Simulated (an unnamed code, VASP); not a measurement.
# Cross-check of ZnS (ZnS (F-43m)) between VASP and the unnamed code

Aim: how closely do two programs agree when they are given the same cell, functional and k mesh? The cell is taken from a series of runs on this material, whose earlier steps may have relaxed, scaled, displaced or heated it; both programs get it as it stands.

Main program and level: unnamed code; plane waves, with VASP 6.6.1 beside it; single point at PBE.

## (1) Starting point

Symmetry: F-43m, No. 216, cubic system. Conventional cell: a = 5.444 Å, b = 5.444 Å, c = 5.444 Å, α = 90.00°, β = 90.00°, γ = 90.00°. Nearest to Zn lie 4 S at 2.36 Å. Nearest to S lie 4 Zn at 2.36 Å. Farther neighbours and most contacts between anions are not listed.

Structure file:

```cif
data_structure
_symmetry_space_group_name_H-M 'F-43m'
_symmetry_Int_Tables_number 216
_cell_length_a 5.4435
_cell_length_b 5.4435
_cell_length_c 5.4435
_cell_angle_alpha 90.000
_cell_angle_beta 90.000
_cell_angle_gamma 90.000
_cell_volume 161.30
loop_
_atom_site_label
_atom_site_type_symbol
_atom_site_symmetry_multiplicity
_atom_site_Wyckoff_symbol
_atom_site_fract_x
_atom_site_fract_y
_atom_site_fract_z
_atom_site_occupancy
Zn1 Zn 4 a 0.00000 0.00000 0.00000 1
S1 S 4 d 0.25000 0.25000 0.75000 1
```

## (2) VASP: single point, PBE

With cell and atoms fixed, the geometry can't cause a difference; cores, projectors, grids and the points listed under the comparison can.

Lines of VASP's logs that name or quote its potential files are left out.

File INCAR:

```
SYSTEM = ZnS
PREC = Accurate
ENCUT = 400
EDIFF = 1E-06
NELM = 120
ISMEAR = -1
SIGMA = 0.01
LREAL = .FALSE.
ALGO = Normal
GGA = PE
NBANDS = 44
LORBIT = 11
LWAVE = .FALSE.
LCHARG = .FALSE.
ISIF = 2
LASPH = .TRUE.
GGA_COMPAT = .FALSE.
EFERMI = MIDGAP
```

File POSCAR:

```
ZnS
1.0
    5.4435264200      0.0000000000      0.0000000000
    0.0000000000      0.0000000000     -5.4435264200
    0.0000000000      5.4435264200      0.0000000000
Zn S
4 4
Direct
    0.0000000000      0.0000000000      0.0000000000
    0.0000000000      0.5000000000      0.5000000000
    0.5000000000      0.0000000000      0.5000000000
    0.5000000000      0.5000000000      0.0000000000
    0.2500000000      0.2500000000      0.7500000000
    0.2500000000      0.7500000000      0.2500000000
    0.7500000000      0.2500000000      0.2500000000
    0.7500000000      0.7500000000      0.7500000000
```

File KPOINTS:

```
Automatic mesh
0
Gamma
1 1 1
0 0 0
```

Potentials, in the order of the species: Zn and S (PBE family, release 64).

Started as:

```sh
$ mpirun -np 8 vasp_gam
```

Numbers of over 12 decimals in the logs are rounded to 6 here.

The log of the run:

```text
[banner, memory and clock lines left out]
running    8 mpi-ranks, on    1 nodes
 distrk:  each k-point on    8 cores,    1 groups
 distr:  one band on    1 cores,    8 groups

 POSCAR found type information on POSCAR ZnS
 POSCAR found :  2 types and       8 ions
|                                                                             |
|           W    W    AA    RRRRR   N    N  II  N    N   GGGG   !!!           |
|           W    W   A  A   R    R  NN   N  II  NN   N  G    G  !!!           |
|           W    W  A    A  R    R  N N  N  II  N N  N  G       !!!           |
|           W WW W  AAAAAA  RRRRR   N  N N  II  N  N N  G  GGG   !            |
|           WW  WW  A    A  R   R   N   NN  II  N   NN  G    G                |
|           W    W  A    A  R    R  N    N  II  N    N   GGGG   !!!           |
|                                                                             |
|     For optimal performance we recommend to set                             |
|       NCORE = 2 up to number-of-cores-per-socket                            |
|     NCORE specifies how many cores store one orbital (NPAR=cpu/NCORE).      |
|     This setting can greatly improve the performance of VASP for DFT.       |
|     The default, NCORE=1 might be grossly inefficient on modern             |
|     multi-core architectures or massively parallel machines. Do your [...]  |
|     Unfortunately you need to use the default for GW and RPA                |
|     calculations (for HF NCORE is supported but not extensively tested      |
|     yet).                                                                   |
|                                                                             |

 LDA part: xc-table for (Slater+PW92), standard interpolation
|                                                                             |
|           W    W    AA    RRRRR   N    N  II  N    N   GGGG   !!!           |
|           W    W   A  A   R    R  NN   N  II  NN   N  G    G  !!!           |
|           W    W  A    A  R    R  N N  N  II  N N  N  G       !!!           |
|           W WW W  AAAAAA  RRRRR   N  N N  II  N  N N  G  GGG   !            |
|           WW  WW  A    A  R   R   N   NN  II  N   NN  G    G                |
|           W    W  A    A  R    R  N    N  II  N    N   GGGG   !!!           |
|                                                                             |
|     The number of bands has been changed from the values supplied in [...]  |
|     The orbitals not found in the WAVECAR file will be initialized with     |
|     random numbers, which is usually adequate. For correlated               |
|     calculations, however, you should redo the groundstate calculation.     |
|     I found NBANDS = 44. Now, NBANDS = 48.                                  |
|                                                                             |

 POSCAR, INCAR and KPOINTS ok, starting setup
 FFT: planning ... GRIDC
 FFT: planning ... GRID_SOFT
 FFT: planning ... GRID
 WAVECAR not read
 entering main loop
       N       E                     dE             d eps       ncg     rms          rms(c)
DAV:   1     0.689271205202E+03    0.68927E+03   -0.28743E+04    96   0.192E+03
DAV:   2     0.883229580813E+02   -0.60095E+03   -0.56917E+03    96   0.441E+02
DAV:   3    -0.185858928584E+02   -0.10691E+03   -0.96096E+02   112   0.160E+02
DAV:   4    -0.251527426542E+02   -0.65668E+01   -0.65373E+01   104   0.384E+01
DAV:   5    -0.252782841667E+02   -0.12554E+00   -0.12550E+00   112   0.533E+00    0.129E+01
DAV:   6    -0.224979639496E+02    0.27803E+01   -0.56378E+00   136   0.447E+01    0.109E+01
DAV:   7    -0.224872195840E+02    0.10744E-01   -0.46326E+00   112   0.859E+00    0.628E+00
DAV:   8    -0.225086024771E+02   -0.21383E-01   -0.14713E-01   112   0.263E+00    0.258E+00
DAV:   9    -0.225228991551E+02   -0.14297E-01   -0.23261E-02   112   0.133E+00    0.603E-01
DAV:  10    -0.225231506604E+02   -0.25151E-03   -0.27309E-03   104   0.337E-01    0.346E-01
DAV:  11    -0.225241698951E+02   -0.10192E-02   -0.90562E-04   112   0.189E-01    0.121E-01
DAV:  12    -0.225242187418E+02   -0.48847E-04   -0.24492E-04    96   0.171E-01    0.461E-02
DAV:  13    -0.225242210238E+02   -0.22819E-05   -0.17586E-05   112   0.276E-02    0.106E-02
DAV:  14    -0.225242211621E+02   -0.13837E-06   -0.14247E-06    80   0.157E-02
   1 F= -.22524221E+02 E0= -.22524221E+02  d E =0.000000E+00
```

From OUTCAR (step 2):

```text
ion  position               nearest neighbor table
   1  0.000  0.000  0.000-   5 2.36   6 2.36   7 2.36   8 2.36
   2  0.000  0.500  0.500-   5 2.36   6 2.36   7 2.36   8 2.36
   3  0.500  0.000  0.500-   5 2.36   6 2.36   7 2.36   8 2.36
   4  0.500  0.500  0.000-   5 2.36   6 2.36   7 2.36   8 2.36
   5  0.250  0.250  0.750-   1 2.36   2 2.36   3 2.36   4 2.36
   6  0.250  0.750  0.250-   1 2.36   2 2.36   3 2.36   4 2.36
   7  0.750  0.250  0.250-   1 2.36   2 2.36   3 2.36   4 2.36
   8  0.750  0.750  0.750-   1 2.36   2 2.36   3 2.36   4 2.36

  LATTYP: Found a simple cubic cell.
 ALAT       =     5.4435264200

 Subroutine GETGRP returns: Found 24 space group operations
 (whereof 24 operations were pure point group operations)

The static configuration has the point symmetry T_d .

 Found      1 irreducible k-points:

   k-points           NKPTS =      1   k-points in BZ     NKDIM =      1   number of bands    NBANDS=     48

   dimension x,y,z NGX =    36 NGY =   36 NGZ =   36
   dimension x,y,z NGXF=    72 NGYF=   72 NGZF=   72

   ENCUT  =  400.0 eV  29.40 Ry    5.42 a.u.   8.88  8.88  8.88*2*pi/ulx,y,z

   NELECT =      72.0000    total number of electrons

 k-points in reciprocal lattice and weights: Automatic mesh
   0.00000000  0.00000000  0.00000000       1.000

 average (electrostatic) potential at core
       1 -36.5064       2 -36.5064       3 -36.5064       4 -36.5064       5 -88.0103
       6 -88.0103       7 -88.0103       8 -88.0103

 E-fermi :   3.1920

 k-point     1 :       0.0000    0.0000    0.0000
  band No.  band energies     occupation
    ...
     32       0.0353      2.00000
     33       0.0353      2.00000
     34       2.2289      2.00000
     35       2.2289      2.00000
     36       2.2289      2.00000
     37       4.1550      0.00000
     38       5.5390      0.00000
     39       5.5390      0.00000
     40       5.5390      0.00000
     41       6.1317      0.00000
    ...

  Total        5.2109104      5.2109104      5.2109104     -0.0000000      0.0000000      0.0000000
  in kB       51.7586790     51.7586790     51.7586790     -0.0000000      0.0000000      0.0000000
  external PRESSURE =      51.7586790 kB  Pullay stress =       0.0000000 kB

  energy-cutoff  :      400.00
  volume of cell :      161.30
      direct lattice vectors                 reciprocal lattice vectors
     5.443526420  0.000000000  0.000000000     0.183704445  0.000000000  0.000000000
     0.000000000  0.000000000 -5.443526420     0.000000000  0.000000000 -0.183704445
     0.000000000  5.443526420  0.000000000     0.000000000  0.183704445  0.000000000

 POSITION                                       TOTAL-FORCE (eV/Angst)
 -----------------------------------------------------------------------------------
      0.00000      0.00000      0.00000         0.000000     -0.000000      0.000000
      0.00000      2.72176     -2.72176         0.000000      0.000000      0.000000
      2.72176      2.72176      0.00000        -0.000000      0.000000      0.000000
      2.72176      0.00000     -2.72176         0.000000      0.000000     -0.000000
      1.36088      4.08264     -1.36088        -0.000000     -0.000000     -0.000000
      1.36088      1.36088     -4.08264        -0.000000     -0.000000     -0.000000
      4.08264      1.36088     -1.36088        -0.000000     -0.000000     -0.000000
      4.08264      4.08264     -4.08264        -0.000000     -0.000000     -0.000000
 -----------------------------------------------------------------------------------
    total drift:                                0.000000      0.000000     -0.000000

  FREE ENERGIE OF THE ION-ELECTRON SYSTEM (eV)
  ---------------------------------------------------
  free  energy   TOTEN  =       -22.5242211621 eV

  energy  without entropy=      -22.5242211621  energy(sigma->0) =      -22.52422116

 total charge
# of ion       s       p       d       tot
------------------------------------------
    1        0.476   0.467   9.801  10.743
    2        0.476   0.467   9.801  10.743
    3        0.476   0.467   9.801  10.743
    4        0.476   0.467   9.801  10.743
    5        1.259   2.558   0.000   3.816
    6        1.259   2.558   0.000   3.816
    7        1.259   2.558   0.000   3.816
    8        1.259   2.558   0.000   3.816
--------------------------------------------------
tot          6.940  12.097  39.203  58.239
```

The run ends at a pressure of 5.18 GPa.

## (3) the unnamed code: single point, PBE

The unnamed code runs on its default PAW (the set named soft_2) files.

The same cell, functional, mesh and smearing now go to the unnamed code.

File input.yaml:

```yaml
crystal:
  lattice:
    - [5.44352642, 0.0, 0.0]
    - [0.0, 0.0, -5.44352642]
    - [0.0, 5.44352642, 0.0]
  atoms:
    - { symbol: Zn, position: [0.0, 0.0, 0.0] }
    - { symbol: Zn, position: [0.0, 0.5, 0.5] }
    - { symbol: Zn, position: [0.5, 0.0, 0.5] }
    - { symbol: Zn, position: [0.5, 0.5, 0.0] }
    - { symbol: S, position: [0.25, 0.25, 0.75] }
    - { symbol: S, position: [0.25, 0.75, 0.25] }
    - { symbol: S, position: [0.75, 0.25, 0.25] }
    - { symbol: S, position: [0.75, 0.75, 0.75] }
  supercell: [2, 2, 2]
basis:
  ecutwfc: 420.0
  ecutrho_ratio: 4
  xc_grid: 2
  fft_grid_basis: typed
  precision: f64
kpoints:
  mp_grid: { grid: [1, 1, 1] }
hamiltonian:
  pseudopotentials: { kind: paw }
scf:
  max_iter: 60
  self_checks: high
  occupations: { method: fermi_dirac, width: 0.01 }
output:
  forces: true
checkpoint:
  write: "../host.relax.run"
  compress: false
  write_wavefunctions: true
  write_every: 100000
```

Started as:

```sh
$ dft run input.yaml --threads 8 --pin off --max-ram 14131MiB --backend cpu --events-out ev --progress --plain --runs-dir out
```

The log of the run:

```text
Engine: dft, aarch64-unknown-linux-gnu
Pseudopotentials: kind: paw
Pseudopotential: Zn, paw, valence charge 12, recommended cutoff 420 eV (normal), Zn.paw
Pseudopotential: S, paw, valence charge 6, recommended cutoff 420 eV (normal), S.paw
Functional definition: PBE
  parameter kappa = 0.804
  parameter beta = 0.066725
  exchange = pbe_x(kappa = kappa, mu = beta*pi^2/3)
  correlation = pbe_c(beta = beta)
Crystal: 64 atoms, lattice volume = 1290.420 Å³
Basis set: ecut = 420 eV, 25269 PW (Γ), exchange–correlation on 150×150×150 points (8 copies of the dense FFT grid, shifted against one another)
Bands: 352, of which v1, the nominal top of the filled ones, is band 288 counted from 1 (287 counted from 0)
Symmetry: 768 space group operations
Space group: F-43m (ITA 216), of the structure as read, at distance tolerance 1.1e-4 Å
k-points: 1
Non-local potential: Zn, projectors of the file, l = 0: 2, l = 1: 2, l = 2: 3, l = 3: 1
Non-local potential: S, projectors of the file, l = 0: 2, l = 1: 2, l = 2: 2
PAW form: soft (Blöchl's): semilocal exchange-correlation on the pseudo side does not see the compensation charge
PAW one-centre angular grid: Zn, 590 points (default); XC on 64 Gauss nodes
PAW one-centre angular grid: S, 110 points (default); XC on 64 Gauss nodes
Initial density: superposition of atomic densities (neutral atoms: chi_scale 0, normalization atom), corrected by the library's trained network
Initial wavefunctions: pseudopotential atomic-orbital guess
Functional: x = pbe(κ = 0.804, μ = 0.219515), c = pbe(β = 0.066725)
SCF iter   1: F=—  HF=-135125.927292 eV  |F-HF|=—  |Δ(HF+E_count)|=         —  Δρ=6.07e-4  dr2=6.02e-3  ethr=1.77e-3  ⟨swp⟩=5.0  Hψ=1394  notcnv=0  defer=10
preconditioner: auto → Resta (q_TF=auto, 2.385 Å⁻¹)  ε∞=6.4  [insulator: Δε(μ)=2.008 eV  Ē_g=10.650 eV  σ=0.010 eV  W_gap=1.00  n_scr=304 (ndim 8)  ℏωp=24.8 eV  f_vac=0.031  D(μ)=0.00/eV (n_scr^D=0)  ε∞_Penn≈6.4]
SCF iter   2: F=—  HF=-135125.923402 eV  |F-HF|=—  |Δ(HF+E_count)|=   3.89e-3  Δρ=3.03e-4  dr2=1.40e-3  ethr=1.04e-6  ⟨swp⟩=3.0  Hψ=702  notcnv=0  defer=56
SCF iter   3: F=—  HF=-135125.925005 eV  |F-HF|=—  |Δ(HF+E_count)|=   1.60e-3  Δρ=9.22e-5  dr2=1.45e-4  ethr=2.43e-7  ⟨swp⟩=2.0  Hψ=591  notcnv=0  defer=56
SCF iter   4: F=—  HF=-135125.925139 eV  |F-HF|=—  |Δ(HF+E_count)|=   1.34e-4  Δρ=8.44e-5  dr2=4.49e-5  ethr=2.52e-8  ⟨swp⟩=2.0  Hψ=584  notcnv=0  defer=56
SCF iter   5: F=—  HF=-135125.925114 eV  |F-HF|=—  |Δ(HF+E_count)|=   2.47e-5  Δρ=1.86e-5  dr2=4.91e-6  ethr=7.79e-9  ⟨swp⟩=2.0  Hψ=552  notcnv=0  defer=56
SCF iter   6: F=—  HF=-135125.925132 eV  |F-HF|=—  |Δ(HF+E_count)|=   1.82e-5  Δρ=6.26e-6  dr2=2.59e-7  ethr=8.53e-10  ⟨swp⟩=2.0  Hψ=584  notcnv=0  defer=56
SCF iter   7: F=-135125.925133 eV  HF=-135125.925133 eV  |F-HF|=2.25e-8  |Δ(HF+E_count)|=   5.24e-7  Δρ=7.56e-7  dr2=6.98e-9  ethr=1.74e-11  ⟨swp⟩=17.0  Hψ=2424  notcnv=0
SCF 1 converged in 7 iterations: F = -135125.925133 eV  dr2 = 6.98e-9
  greatest PAW one-centre occupation: 0.984 electrons in one spin orbital (limit 2), on the Zn atom at site 59 (counted from 0), in its partial waves of l = 2
SCF converged after 7 iterations
Free energy (F): -135125.925133 eV
Harris-Foulkes:  -135125.925133 eV  (|F-HF|=2.25e-8)
Internal energy: -135125.925133 eV  (E = F + TS)
E sigma→0 (E₀):  -135125.925133 eV
Fermi energy:    6.539968 eV
--- Per-component energies (eV) ---
  E_band       = 50.413045
  E_kinetic    = 7618.159571
  E_local      = -65777.949155  (includes V_loc(G=0)·N_el)
  E_nonlocal   = 20575.484115
  E_hartree    = 27492.679497
  E_xc         = -7492.625560
  E_vxc        = -4454.757510  (∫ρ·V_xc dr)
  E_paw        = -77724.757461  (= ΣΔE_a)
  E_vpaw       = -12895.877876  (= ΣTr[D̂ρ^β])
  E_aug_tail   = -0.011110  (compensation charges beyond the density's cutoff)
  E_ewald      = -39816.905030
  E_smearing   = -0.000000  (= −TS)
  E_closure    = 0.000000  (closes the sum)
  Σ components = -135125.925133   (vs F -135125.925133, Δ=0.00e0)
--- Forces (eV/Å), atoms counted from 1 ---
  atom   1  Zn     0.00000000    -0.00000000    -0.00000000
  atom   2  Zn     0.00000000     0.00000000    -0.00000000
  atom   3  Zn     0.00000000    -0.00000000    -0.00000000
  atom   4  Zn     0.00000000    -0.00000000    -0.00000000
  atom   5  S      0.00000000     0.00000000    -0.00000000
  atom   6  S     -0.00000000     0.00000000     0.00000000
  atom   7  S     -0.00000000     0.00000000     0.00000000
  atom   8  S      0.00000000     0.00000000     0.00000000
  atom   9  Zn     0.00000000    -0.00000000    -0.00000000
  atom  10  Zn     0.00000000     0.00000000    -0.00000000
  atom  11  Zn     0.00000000    -0.00000000    -0.00000000
  atom  12  Zn     0.00000000    -0.00000000    -0.00000000
  atom  13  S     -0.00000000     0.00000000     0.00000000
  atom  14  S      0.00000000     0.00000000    -0.00000000
  atom  15  S     -0.00000000     0.00000000    -0.00000000
  atom  16  S     -0.00000000     0.00000000    -0.00000000
  atom  17  Zn     0.00000000    -0.00000000    -0.00000000
  atom  18  Zn     0.00000000    -0.00000000    -0.00000000
  atom  19  Zn     0.00000000    -0.00000000    -0.00000000
  atom  20  Zn     0.00000000    -0.00000000    -0.00000000
  atom  21  S     -0.00000000     0.00000000    -0.00000000
  atom  22  S     -0.00000000    -0.00000000     0.00000000
  atom  23  S      0.00000000     0.00000000    -0.00000000
  atom  24  S     -0.00000000    -0.00000000     0.00000000
[...]
atom  57  Zn     0.00000000    -0.00000000    -0.00000000
  atom  58  Zn     0.00000000    -0.00000000    -0.00000000
  atom  59  Zn     0.00000000     0.00000000    -0.00000000
  atom  60  Zn     0.00000000    -0.00000000    -0.00000000
  atom  61  S     -0.00000000     0.00000000     0.00000000
  atom  62  S     -0.00000000     0.00000000    -0.00000000
  atom  63  S     -0.00000000     0.00000000    -0.00000000
  atom  64  S      0.00000000     0.00000000     0.00000000
  max |Σ_I F_I| component: 3.92e-23 eV/Å
--- Band table (eV) ---
  k-point 0: bands = [... 284 lower, 4.6949, 5.5323, 5.5323, 5.5323, 7.5366, 8.7802, 8.7802, 8.7802, ... 60 higher]
```

The job ended after 11 s (8 threads of Arm Neoverse V1, shared host; peak memory 1.3 GiB).

In the SCF lines HF is the Harris–Foulkes energy and dr2 the Hartree energy of the density residual, in eV; the loop may stop once dr2 is under the threshold and the program's other checks hold. Hψ counts applications of the Hamiltonian.

## (4) Side by side

Known differences besides the potentials themselves: the data sets hold 576 valence electrons in the unnamed code (on its default PAW (the set named soft_2) files) and 72 in VASP; the cutoff is 420 eV in the unnamed code and 400 eV in VASP. Total energies have different zeros and are not compared.

The two programs side by side:

```
              quantity  unnamed  VASP  difference
gap on the k mesh (eV)   2.004  1.926      +0.078
```

A gap on the mesh is an upper bound, since the band edges may lie between its points.

## (5) Results

```json
{
 "difference in gap on the k mesh (single point, PBE)": "0.078 eV"
}
```

In words: The difference in gap on the k mesh is 0.078 eV (single point, PBE), at about the 0.08 eV picked in this series as the mark of a large difference. The data sets hold unlike numbers of valence electrons (576 in the unnamed code and 72 in VASP), so part of the differences comes from the potentials. VASP runs on this material, other cells of it included, that failed, so that no pair exists: single point, PBE (timeout). Such differences can come from data sets, numerical settings and the points named under the comparisons, not from the functional's error against experiment.

## Correction: unlike cells in the two programs

The unnamed code's input asks for a 2×2×2 supercell, so it ran 64 atoms, while VASP's single point in step 2 had the cell of 8. Both took the Γ point alone, which in the supercell is as good as a 2×2×2 mesh in the small cell. So the two runs had neither the same cell nor the same sampling, whatever is said above.

Below, "first run" is VASP's single point in step 2. The rerun gives VASP the same supercell. As a test, the small cell also runs on a 2×2×2 mesh, which samples the same states. Changes from the first run's INCAR to the rerun's:

```diff
-NBANDS = 44
+NBANDS = 352
```

Started by `mpirun -np 8 vasp_gam`, the last run ends with:

```text
DAV:  14    -0.217669602196E+03   -0.15318E-04   -0.77093E-05   776   0.201E-02    0.779E-03
DAV:  15    -0.217669603318E+03   -0.11220E-05   -0.53086E-06   720   0.427E-03    0.190E-03
DAV:  16    -0.217669603363E+03   -0.44965E-07   -0.64202E-07   456   0.272E-03
   1 F= -.21766960E+03 E0= -.21766960E+03  d E =0.000000E+00
```

The runs side by side:

| run | atoms | k mesh | gap (eV) | pressure (GPa) |
| --- | --- | --- | --- | --- |
| first run | 8 | 1×1×1 | 1.926 | 5.18 |
| the same again | 8 | 1×1×1 | 1.926 | 5.18 |
| test | 8 | 2×2×2 | 2.007 | 0.21 |
| rerun | 64 | 1×1×1 | 2.007 | 0.19 |

The first run was on 8 MPI ranks of Intel Xeon Platinum 8375C at 2.90GHz (Ice Lake), shared host. The later ones used another build of VASP 6.6.1, on AMD EPYC (Zen 3 and Zen 4) in virtual machines on shared hosts, so their times compare only roughly.

The test and the rerun agree within 0.001 eV and 0.02 GPa. The gap goes from 1.926 to 2.007 eV (+4.2 %) and the pressure goes from 5.18 to 0.19 GPa. The differences given above for this pair mix in that of the cells, so they don't measure the programs, and the verdicts and causes drawn from them don't hold. The unlike counts of valence electrons named above are those of the two cells, not of the data sets: VASP's supercell has 576, as the unnamed code's does.

Beside the unnamed code, whose run is unchanged (differences are the unnamed code less VASP):

| quantity | unnamed code | VASP, first | VASP, rerun | difference, first | difference, rerun |
| --- | --- | --- | --- | --- | --- |
| gap (eV) | 2.004 | 1.926 | 2.007 | +0.078 | -0.002 |

The rerun lies clearly closer to the unnamed code, so VASP's set-up was at least part of the first difference there.

[Lines on the potential files, build, host, timing and source positions are cut from VASP's logs without a mark.]

[Logs are printed without paths, hosts, clocks, repeated set-up lines and the standing remarks that a program may print on its own settings, such as how far it seeks lower states.]

[Hosts, paths, dates, database ids (printed as entryN), source tags and the programs' standing remarks are cut or masked in the printed files.]
